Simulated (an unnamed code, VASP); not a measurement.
# Cross-check of ZrSe2 between VASP and the unnamed code, part 2 of 3

Wanted: the spread between two codes on one cell, functional and k mesh. The cell is taken from a series of runs on this material, whose earlier steps may have relaxed, scaled, displaced or heated it; both programs get it as it stands.

VASP 6.6.1 and the unnamed code.

So far: Starting point; VASP: zone-centre phonons, LDA, pair 1.

## Step 3: unnamed code: zone-centre phonons, LDA, pair 1

Level of this step: the unnamed code beside VASP: Kohn-Sham DFT, plane waves, LDA (unnamed code).

The unnamed code runs on its PAW soft_1 files.

The same cell, functional (in two slightly different forms) and mesh now go to the unnamed code, which takes its cutoff from its data sets.

Input file input.yaml:

```yaml
crystal:
  lattice:
    - [3.6853408696, 0.0, 0.0]
    - [-1.8426704348, 3.1915988146, 0.0]
    - [0.0, 0.0, 30.46]
  atoms:
    - { symbol: Zr, position: [0.3333333333, 0.6666666667, 0.3282994091] }
    - { symbol: Se, position: [0.6666666667, 0.3333333333, 0.38255442] }
    - { symbol: Se, position: [0.6666666667, 0.3333333333, 0.2740443982] }
  periodic: [true, true, false]
kpoints:
  mp_grid: { grid: [9, 9, 1] }
hamiltonian:
  xc: lda
  pseudopotentials: { kind: paw, paw: { folder: soft_1 }, xc_functional: pbe }
scf:
  occupations: { method: fixed }
output:
  eigenvalues: true
phonons:
  method: dfpt
```

Run with:

```
> dft run input.yaml --threads 4 --pin off --max-ram 16384MiB --backend cpu --events-out ev --progress --plain --runs-dir out
```

Numbers of over 12 decimals in the logs are rounded to 6 here.

Output:

```text
Warning: crystal.symmetry: narrowed to the stabiliser of the run's FFT grids — unitary ops 12 → 6. A phonons.method: dfpt run fills in the rows of the dynamical matrix that it does not solve by its symmetry operations, which is exact only for operations that map its FFT grids onto themselves: filled in by any other, the frequencies could depend on the order in which like atoms are typed, or, by more than the grids' own error, on where the crystal sits among the grids' points. Excluded: 6 operations. The run can therefore solve more perturbations, solve them on more k-points, or both, and cost more. [rest of the remark cut]
Engine: dft, aarch64-unknown-linux-gnu
Pseudopotentials: kind: paw
Pseudopotential: Zr, paw, valence charge 12, recommended cutoff 420 eV (normal), soft_1/Zr.paw
Pseudopotential: Se, paw, valence charge 16, recommended cutoff 420 eV (normal), soft_1/Se.paw
Functional definition: SPW92
  exchange = slater_x
  correlation = pw_c
Crystal: 3 atoms, lattice volume = 358.274 Å³
Basis set: ecut = 420 eV, 7037 PW (Γ), exchange–correlation on 50×50×432 points (8 copies of the dense FFT grid, shifted against one another)
Bands: 27, of which v1, the nominal top of the filled ones, is band 22 counted from 1 (21 counted from 0)
Symmetry: 12 space group operations
k-points: 25 of 81 (irreducible under 2 space group operations, time reversal used)
Non-local potential: Zr, projectors of the file, l = 0: 3, l = 1: 2, l = 2: 2, l = 3: 1
Non-local potential: Se, projectors of the file, l = 0: 2, l = 1: 2, l = 2: 3, l = 3: 1
PAW form: soft (Blöchl's): semilocal exchange-correlation on the pseudo side does not see the compensation charge
PAW frozen core: Zr, regenerated for the run's functional, and the local potential with it (the file was generated under x = pbe(κ = 0.804, μ = 0.219515), c = pbe(β = 0.066725))
PAW frozen core: Se, regenerated for the run's functional, and the local potential with it (the file was generated under x = pbe(κ = 0.804, μ = 0.219515), c = pbe(β = 0.066725))
PAW one-centre angular grid: Zr, 590 points (default); XC on 64 Gauss nodes
PAW one-centre angular grid: Se, 590 points (default); XC on 64 Gauss nodes
Initial density: superposition of atomic densities (neutral atoms: chi_scale 0, normalization atom)
Initial wavefunctions: pseudopotential atomic-orbital guess
Functional: x = slater, c = lda
SCF iter   1: F=—  HF=-14848.023964 eV  |F-HF|=—  |Δ(HF+E_count)|=         —  Δρ=1.80e-2  dr2=1.81e0  ethr=3.10e-3  ⟨swp⟩=7.3  Hψ=3144  notcnv=0  defer=64
preconditioner: auto → Resta (q_TF=auto, 1.924 Å⁻¹)  ε∞=1.9  [insulator: Δε(μ)=1.157 eV  Ē_g=8.276 eV  n_scr=18 (ndim 8)  ℏωp=7.8 eV  f_vac=0.763  ε∞_Penn≈1.9  vacuum switching on, ρ_ref=5.0e-3 e/Å³]
SCF iter   2: F=—  HF=-14847.524138 eV  |F-HF|=—  |Δ(HF+E_count)|=   5.00e-1  Δρ=8.03e-3  dr2=4.46e-1  ethr=3.10e-3  ⟨swp⟩=3.9  Hψ=1426  notcnv=0  defer=69
SCF iter   3: F=—  HF=-14847.471735 eV  |F-HF|=—  |Δ(HF+E_count)|=   5.24e-2  Δρ=5.15e-3  dr2=2.24e-1  ethr=1.01e-3  ⟨swp⟩=3.7  Hψ=1131  notcnv=0  defer=73
SCF iter   4: F=—  HF=-14847.432122 eV  |F-HF|=—  |Δ(HF+E_count)|=   3.96e-2  Δρ=1.70e-3  dr2=7.43e-3  ethr=5.10e-4  ⟨swp⟩=3.1  Hψ=1042  notcnv=0  defer=73
SCF iter   5: F=—  HF=-14847.432037 eV  |F-HF|=—  |Δ(HF+E_count)|=   8.53e-5  Δρ=3.37e-4  dr2=3.19e-4  ethr=1.69e-5  ⟨swp⟩=3.5  Hψ=1537  notcnv=0  defer=73
SCF iter   6: F=—  HF=-14847.432038 eV  |F-HF|=—  |Δ(HF+E_count)|=   1.18e-6  Δρ=6.50e-5  dr2=1.93e-5  ethr=7.25e-7  ⟨swp⟩=3.5  Hψ=1319  notcnv=0  defer=74
SCF iter   7: F=—  HF=-14847.432043 eV  |F-HF|=—  |Δ(HF+E_count)|=   4.83e-6  Δρ=1.95e-5  dr2=1.01e-6  ethr=4.39e-8  ⟨swp⟩=3.2  Hψ=1308  notcnv=0  defer=70
SCF iter   8: F=—  HF=-14847.432116 eV  |F-HF|=—  |Δ(HF+E_count)|=   7.30e-5  Δρ=2.83e-6  dr2=4.04e-8  ethr=2.30e-9  ⟨swp⟩=3.6  Hψ=1412  notcnv=0  defer=74
SCF iter   9: F=—  HF=-14847.432116 eV  |F-HF|=—  |Δ(HF+E_count)|=   5.95e-8  Δρ=6.97e-7  dr2=2.12e-9  ethr=9.19e-11  ⟨swp⟩=2.9  Hψ=1171  notcnv=0  defer=73
SCF iter  10: F=-14847.432116 eV  HF=-14847.432116 eV  |F-HF|=7.44e-10  |Δ(HF+E_count)|=   8.93e-9  Δρ=1.11e-7  dr2=3.46e-11  ethr=1.00e-12  ⟨swp⟩=22.4  Hψ=7136  notcnv=0
SCF 1 converged in 10 iterations: F = -14847.432116 eV  dr2 = 3.46e-11
  greatest PAW one-centre occupation: 1.000 electrons in one spin orbital (limit 2), on the Se atom at site 1 (counted from 0), in its partial waves of l = 2
DFPT response loops at Γ: preconditioner auto → none (the input reference at scf.mixing.eps_inf says where Resta's filter doesn't serve); β = 0.50; Broyden in place of MSR1
SCF converged after 10 iterations
Free energy (F): -14847.432116 eV
Harris-Foulkes:  -14847.432116 eV  (|F-HF|=7.44e-10)
Internal energy: -14847.432116 eV  (E = F + TS)
E sigma→0 (E₀):  -14847.432116 eV
Fermi energy:    -6.488923 eV
--- Per-component energies (eV) ---
  E_band       = -1541.597993
  E_kinetic    = 539.256291
  E_local      = -93903.425610  (includes V_loc(G=0)·N_el)
  E_nonlocal   = -623.214392
  E_hartree    = 46647.896419
  E_xc         = -323.427210
  E_vxc        = -364.012685  (∫ρ·V_xc dr)
  E_paw        = -6950.333856  (= ΣΔE_a)
  E_vpaw       = -485.993326  (= ΣTr[D̂ρ^β])
  E_aug_tail   = -0.000765  (compensation charges beyond the density's cutoff)
  E_ewald      = 39761.011887
  E_core_change = 4.805120  (= ΣΔE_core)
  E_smearing   = -0.000000  (= −TS)
  E_closure    = -0.000000  (closes the sum)
  Σ components = -14847.432116   (vs F -14847.432116, Δ=0.00e0)
--- Band table (eV; the first three rows and the last of 25) ---
  k-point 0: bands = [... 18 lower, -7.8681, -6.8966, -6.8966, -6.8795, -4.5189, -2.9358, -2.9358, -2.7594, ... 1 higher]
  k-point 1: bands = [... 18 lower, -7.7601, -7.5011, -7.1103, -6.5714, -4.7396, -3.0940, -2.9561, -2.8715, ... 1 higher]
  k-point 2: bands = [... 18 lower, -8.2487, -7.5525, -7.4882, -6.6442, -5.3311, -3.0626, -2.9765, -2.9313, ... 1 higher]
  k-point 24: bands = [... 18 lower, -9.1044, -8.1843, -7.9032, -6.7375, -5.6546, -3.0455, -2.8359, -2.4471, ... 1 higher]
--- Phonons (Γ-DFPT): 6 representative perturbations + reference, on 25 of 81 k-points (Σ response iterations 26) ---
  ASR residual: 3.761e-4 → 0.000e0 eV/Å²; symmetrization residual: 1.939e-5 eV/Å²
  The last average, over the group as it would stand without the narrowing to the FFT grids, took up to 8.600e-7 eV/Å² of the zone centre's force constants
  ASR residual per site (eV/Å²): 3.76e-4 2.02e-4 2.06e-4
  Γ frequencies (cm⁻¹): 0.00 0.00 0.00 48.58 48.58 191.60 191.60 214.73 246.49
  non-analytic LO–TO correction: not included (Born effective charges unavailable; polar crystals: no LO–TO splitting at Γ)
```

Run time: 57 s. Hardware: 4 threads of Arm Neoverse V1, shared host; peak memory 1.2 GiB.

## Step 4: Side by side

Known differences besides the potentials themselves: the two LDA forms differ slightly; fixed occupations in the unnamed code, narrow Gaussian smearing in VASP; the unnamed code cuts the interaction across the vacuum, VASP repeats the sheet with a dipole correction (LDIPOL); the data sets hold 44 valence electrons in the unnamed code (on its PAW soft_1 files) and 24 in VASP; the cutoff is 420 eV in the unnamed code and 500 eV in VASP; VASP's log shows a relativistic correction to its local exchange, the unnamed code's none. Total energies have different zeros and are not compared.

Both answers:

| quantity | unnamed code | VASP | difference |
| --- | --- | --- | --- |
| frequency 1 of the sorted lists (cm⁻¹) | 0.0 | -162.7 | +162.7 |

That frequency is where the two lists differ most. Here are all the zone-centre modes by rising frequency (cm⁻¹; imaginary ones negative). Three are rigid translations and should lie at zero:

```csv
program,modes
unnamed code,"0.0, 0.0, 0.0, 48.6, 48.6, 191.6, 191.6, 214.7, 246.5"
VASP,"-162.7, 0.0, 0.0, 49.0, 49.0, 192.8, 192.8, 215.5, 344.6"
```

Not compared: the zone-centre modes one by one (VASP has an acoustic mode far from zero). Where the cell holds vacuum, a pressure given here is an average over it and none of the material.

## Step 5: VASP: zone-centre phonons, LDA, pair 2

Second derivatives magnify differences that forces hide, and they need a tight electronic threshold.

Input file INCAR:

```
SYSTEM = ZrSe2
PREC = Accurate
ENCUT = 500
EDIFF = 1E-08
NELM = 120
ISMEAR = 0
SIGMA = 0.01
LREAL = .FALSE.
ALGO = Normal
GGA = CA
NBANDS = 18
LASPH = .TRUE.
LORBIT = 11
LWAVE = .FALSE.
LCHARG = .FALSE.
ISIF = 2
LDIPOL = .TRUE.
IDIPOL = 3
DIPOL = 0.5 0.5 0.328
LVHAR = .TRUE.
IBRION = 8
GGA_COMPAT = .FALSE.
EFERMI = MIDGAP
NELMDL = -8
KPAR = 2
```

Input file POSCAR:

```
ZrSe2
1.0
    3.7576024551      0.0000000000      0.0000000000
   -1.8788012276      3.1290184457      0.0000000000
    0.0000000000      0.0000000000     30.4600000000
Zr Se
1 2
Direct
    0.3304815300      0.6609630601      0.3282994091
    0.6680925683      0.3361851366      0.3825468451
    0.6680925683      0.3361851366      0.2740519731
```

Input file KPOINTS:

```
Automatic mesh
0
Gamma
9 9 1
0 0 0
```

PAW data sets: Zr_sv and Se (LDA family, release 64).

Run with:

```
> mpirun -np 2 vasp_std
```

Output:

```text
[... set-up lines as in an earlier step ...]
 entering main loop
       N       E                     dE             d eps       ncg     rms          rms(c)
DAV:   1     0.169090819002E+03    0.16909E+03   -0.96371E+03  1148   0.930E+02
DAV:   2    -0.121174200232E+01   -0.17030E+03   -0.16648E+03  1244   0.212E+02
DAV:   3    -0.216517501312E+02   -0.20440E+02   -0.20088E+02  1626   0.683E+01
DAV:   4    -0.226471019516E+02   -0.99535E+00   -0.99308E+00  1344   0.118E+01
[...]
DAV:  27    -0.210146528597E+02   -0.10248E-06    0.64827E-10   834   0.780E-05    0.294E-05
DAV:  28    -0.210146528730E+02   -0.13221E-07    0.11015E-09   604   0.316E-05    0.508E-06
DAV:  29    -0.210146528816E+02   -0.86586E-08    0.11063E-09   582   0.224E-05
   1 F= -.21014653E+02 E0= -.21014653E+02  d E =0.000000E+00
 Linear response reoptimize wavefunctions to high precision
DAV:   1    -0.210146528832E+02   -0.15295E-08    0.11440E-09   718   0.133E-05
DAV:   2    -0.210146528831E+02    0.14552E-10    0.11462E-09   548   0.457E-06
[...]
RMM:  15    -0.790863165660E-01   -0.25275E-07    0.13806E-07  2149   0.351E-05    0.581E-06
RMM:  16    -0.790863057440E-01    0.10822E-07    0.20093E-08  2224   0.194E-05    0.365E-06
RMM:  17    -0.790863103855E-01   -0.46415E-08    0.23558E-08  2114   0.140E-05    0.174E-06
 first order change of Fermi-energy  -0.20719E+00
 force on displaced ion       2 direction 2 :   0.000  -2.067  -0.258
 Linear response progress:
  Degree of freedom:   6/  6
       N       E                     dE             d eps       ncg     rms          rms(c)
RMM:   1    -0.147699083043E+00   -0.14770E+00   -0.12367E-01  2325   0.164E+00
RMM:   2    -0.114824287290E+00    0.32875E-01   -0.17269E-02  1750   0.600E-01    0.226E-01
RMM:   3    -0.112474752261E+00    0.23495E-02   -0.90712E-03  1634   0.301E-01    0.167E-01
RMM:   4    -0.111531542683E+00    0.94321E-03   -0.84444E-04  1696   0.121E-01    0.840E-02
[...]
RMM:  19    -0.111965420635E+00    0.13312E-06    0.36124E-08  2098   0.363E-05    0.247E-06
RMM:  20    -0.111965395577E+00    0.25059E-07    0.34833E-08  2091   0.192E-05    0.213E-06
RMM:  21    -0.111965395482E+00    0.94718E-10    0.31656E-09  2074   0.103E-05    0.121E-06
 first order change of Fermi-energy  -0.47376E-01
 force on displaced ion       2 direction 3 :   0.000  -0.233  -3.777
 Linear response finished
```

Parts of OUTCAR (step 5):

```text
  Total       -1.9522927     -0.7733037      0.1215948      0.0000000      0.0000000      0.0000000
  in kB       -8.7338686     -3.4594879      0.5439723      0.0000000      0.0000000      0.0000000
  external PRESSURE =      -3.8831281 kB  Pullay stress =       0.0000000 kB

 POSITION                                       TOTAL-FORCE (eV/Angst)
 -----------------------------------------------------------------------------------
     -0.00000      2.06817     10.00000         0.000000     -0.003286      0.000000
      1.87880      1.05193     11.65238        -0.000000      0.001643      0.039463
      1.87880      1.05193      8.34762        -0.000000      0.001643     -0.039463
 -----------------------------------------------------------------------------------
    total drift:                                0.000000     -0.000183     -0.000006

[... 2 further parts left out ...]
```

## Step 6: unnamed code: zone-centre phonons, LDA, pair 2

The same cell, functional (in two slightly different forms) and mesh now go to the unnamed code, which takes its cutoff from its data sets.

The cell is taken from a series of runs on this material, whose earlier steps may have relaxed, scaled, displaced or heated it; both programs get it as it stands.

input.yaml, the sections that differ from step 3:

```yaml
crystal:
  lattice:
    - [3.7576024551, 0.0, 0.0]
    - [-1.8788012276, 3.1290184457, 0.0]
    - [0.0, 0.0, 30.46]
  atoms:
    - { symbol: Zr, position: [0.33048153, 0.6609630601, 0.3282994091] }
    - { symbol: Se, position: [0.6680925683, 0.3361851366, 0.3825468451] }
    - { symbol: Se, position: [0.6680925683, 0.3361851366, 0.2740519731] }
  periodic: [true, true, false]
# kpoints, hamiltonian, scf, output, phonons: as in step 3
```

Run with:

```
> dft run input.yaml --threads 4 --pin off --max-ram 16384MiB --backend cpu --events-out ev --progress --plain --runs-dir out
```

Output:

```text
[...]
Crystal: 3 atoms, lattice volume = 358.137 Å³
Basis set: ecut = 420 eV, 6985 PW (Γ), exchange–correlation on 54×54×432 points (8 copies of the dense FFT grid, shifted against one another)
Bands: 27, of which v1, the nominal top of the filled ones, is band 22 counted from 1 (21 counted from 0)
Symmetry: 4 space group operations
[...]
k-point 2: bands = [... 18 lower, -8.1874, -7.7268, -7.6242, -6.6225, -5.2580, -3.2044, -2.9789, -2.9239, ... 1 higher]
  k-point 24: bands = [... 18 lower, -9.1169, -8.1310, -7.9513, -6.7763, -5.5925, -3.1028, -2.9559, -2.3428, ... 1 higher]
[...]
ASR residual: 2.937e-4 → 0.000e0 eV/Å²; symmetrization residual: 1.460e-5 eV/Å²
[...]
ASR residual per site (eV/Å²): 2.94e-4 8.90e-5 8.99e-5
  Γ frequencies (cm⁻¹): 0.00 0.00 0.00 36.81 56.33 185.58 195.38 214.93 246.19
[...]
[key lines of the parts left out:]
SCF converged after 10 iterations
Free energy (F): -14847.420697 eV
Fermi energy:    -6.480274 eV
```

The job ended after 77 s (4 threads of Arm Neoverse V1, shared host; peak memory 1.3 GiB).

## Step 7: Comparison

What differs besides the data sets and the points named for the pairs above, as far as they apply: the data sets hold 44 valence electrons in the unnamed code (on its PAW soft_1 files) and 24 in VASP. Total energies have different zeros and are not compared.

The two programs side by side:

```csv
quantity,unnamed code,VASP,difference
frequency 1 of the sorted lists (cm⁻¹),0.0,-163.0,+163.0
```

That frequency is where the two lists differ most. Here are all the zone-centre modes by rising frequency (cm⁻¹; imaginary ones negative). Three are rigid translations and should lie at zero:

| program | modes |
| --- | --- |
| unnamed code | 0.0, 0.0, 0.0, 36.8, 56.3, 185.6, 195.4, 214.9, 246.2 |
| VASP | -163.0, -0.1, 0.0, 37.6, 56.5, 186.8, 196.7, 215.7, 344.4 |

Not compared: the zone-centre modes one by one (VASP has an acoustic mode far from zero). Where the cell holds vacuum, a pressure given here is an average over it and none of the material.

## Going back: the dipole correction in a response run

The input of VASP's phonon run in step 5 combines linear response (IBRION = 8) with the dipole correction (LDIPOL). VASP doesn't warn of that, but in this version the combination can spoil the modes that move atoms along the normal. The modes show it: a free slab can be moved in any direction at no cost, so three of them must be zero, yet only two lie within 10 cm⁻¹ of zero.

The rerun leaves the dipole correction out. Changes to INCAR:

```diff
-LDIPOL = .TRUE.
-IDIPOL = 3
-DIPOL = 0.5 0.5 0.328
-LVHAR = .TRUE.
-KPAR = 2
+KPAR = 4
```

KPAR shares the k points among the ranks. The runs side by side:

| run | LDIPOL |
| --- | --- |
| first run | on |
| rerun | off |
| finite displacements | on |

The modes in cm⁻¹, with imaginary ones negative and each column sorted, so that a row need not be the same vibration throughout:

| no. | first run | rerun | finite displacements | unnamed code, unchanged |
| --- | --- | --- | --- | --- |
| 1 | -163.0 | -0.1 | -0.1 | 0.0 |
| 2 | -0.1 | -0.1 | 0.0 | 0.0 |
| 3 | 0.0 | -0.1 | 0.0 | 0.0 |
| 4 | 37.6 | 37.1 | 37.1 | 36.8 |
| 5 | 56.5 | 56.5 | 56.7 | 56.3 |
| 6 | 186.8 | 186.7 | 186.7 | 185.6 |
| 7 | 196.7 | 196.6 | 196.6 | 195.4 |
| 8 | 215.7 | 215.6 | 215.6 | 214.9 |
| 9 | 344.4 | 246.0 | 246.8 | 246.2 |

Finite displacements (IBRION = 6) are an independent check, and do work with the dipole correction. Row by row, the rerun and that check differ by at most 0.8 cm⁻¹. The first run was on 2 MPI ranks of Intel Xeon Platinum 8488C (Sapphire Rapids), shared host. The new runs used another build of VASP 6.6.1, on 4 MPI ranks of AMD EPYC (Zen 3) in a virtual machine, shared host.

Other runs of this study shared this setting, and were rerun too (modes are numbered from the lowest):

| run | quantity | first | rerun |
| --- | --- | --- | --- |
| LDA phonon run, first cell vector 3.685 Å | mode 1 (cm⁻¹) | -162.7 | 0.0 |
|  | mode 9 (cm⁻¹) | 344.6 | 246.3 |

Row by row, the first run and the rerun differ most at no. 1 (-163.0 against -0.1 cm⁻¹) and no. 9 (344.4 against 246.0 cm⁻¹). Row by row, the rerun and the unnamed code differ by at most 1.2 cm⁻¹. The new values replace the first ones. The other numbers above are still those of the first settings.

[end of part 2 of 3]

[Lines on the potential files, build, host, timing and source positions are cut from VASP's logs without a mark.]

[Logs are printed without paths, hosts, clocks, repeated set-up lines and the standing remarks that a program may print on its own settings, such as how far it seeks lower states.]

[Hosts, paths, dates, database ids (printed as entryN), source tags and the programs' standing remarks are cut or masked in the printed files.]

[VASP runs that did not converge can be left out without a line of their own.]
